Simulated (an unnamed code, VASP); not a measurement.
**Two plane-wave programs on GeB4P**

```
Ge B P
1.0
     3.96324    0.00000    0.00000
     0.00000    3.96324    0.00000
     0.00000    0.00000    5.58870
Ge B P
1 4 1
Direct
  0.00000 0.00000 0.00000
  0.50000 0.00000 0.74904
  0.00000 0.50000 0.25096
  0.50000 0.00000 0.25096
  0.00000 0.50000 0.74904
  0.50000 0.50000 0.50000
```

Change from the starting cell: species swapped into the Mg4SiGe type (P4/mmm, No. 123).

Alike in both runs: task relaxation of cell and atoms; functional PBE; k mesh 4 × 4 × 4; occupations gaussian, width 0.1 eV; no spin polarisation.

|  | VASP | unnamed code |
| --- | --- | --- |
| version | VASP 6.6.1 | unnamed code |
| potentials or method | VASP PAW PBE potentials, release 64 (Ge_d, B, P) | scalar-relativistic, plane waves, PAW |
| plane-wave cutoff (eV) | 600 | 420 |
| valence electrons in the cell | 31 | 31 |

```csv
,VASP,unnamed code,unnamed code less VASP
"gap on the k mesh at the Fermi level, each at its own relaxed structure (eV)",none,none,-
relaxed volume (Å³/atom),10.19,9.49,-0.694
relaxed length of the cell vector where the two differ most in proportion (Å),3.323,6.549,+3.2259
```

A gap of «none» marks a metal or a gap that the smearing closes. One of these differences is far larger than is usual between the two programs; its cause wasn't traced.

The k mesh is coarse, so the values compare programs but aren't converged. Noted on VASP's run: the volume moved by over 15 %; too few bands were computed for a metal, which may touch its energy and stress.

Time and hardware:

|  | VASP | unnamed code |
| --- | --- | --- |
| wall time | not given | 45 s |
| run on | 1 core | 1 thread |
| processor | Intel Xeon Platinum 8559C (Emerald Rapids) | Arm Neoverse V1 |
| launch command | `mpirun -np 1 vasp_std > vasp.out` | `dft run input.yaml --threads 1 --pin off --max-ram 2560MiB --backend cpu --events-out ev --progress --plain --runs-dir out` |

Each time is that of a single run on a shared host, so it is rough. The unnamed code's time covers its whole relaxation, of 16 steps. The unnamed code was a development build. These times show the scale of the cost.

Checking the settings:

There is a warning in the output of the VASP run above:

```
Your highest band is occupied at some k-points! Unless you are
performing a calculation for an insulator or semiconductor, without
unoccupied bands, you have included TOO FEW BANDS!! Please increase
the parameter NBANDS in file INCAR to ensure that the highest band
is unoccupied at all k-points. It is always recommended to include
a few unoccupied bands to accelerate the convergence of
molecular-dynamics runs (even for insulators or semiconductors),
since the presence of unoccupied bands improves wavefunction
prediction and helps to suppress 'band-crossings'.
```

With 19 bands the highest one wasn't always empty. A run without an empty band can't tell whether further states should be occupied, and if they should, its results are off.

The run was repeated with this line in the INCAR, and nothing else changed:

```
NBANDS = 27
```

The warning no longer appears.

|  | first run | second run |
| --- | --- | --- |
| relaxed volume per atom (Å³) | 10.19 | 10.18 |
| relaxed length of the third cell vector (Å) | 3.323 | 3.323 |

Here the values hardly move, which could only be known by checking.

Both runs used VASP 6.6.1, the later one in a build with local bug fixes.
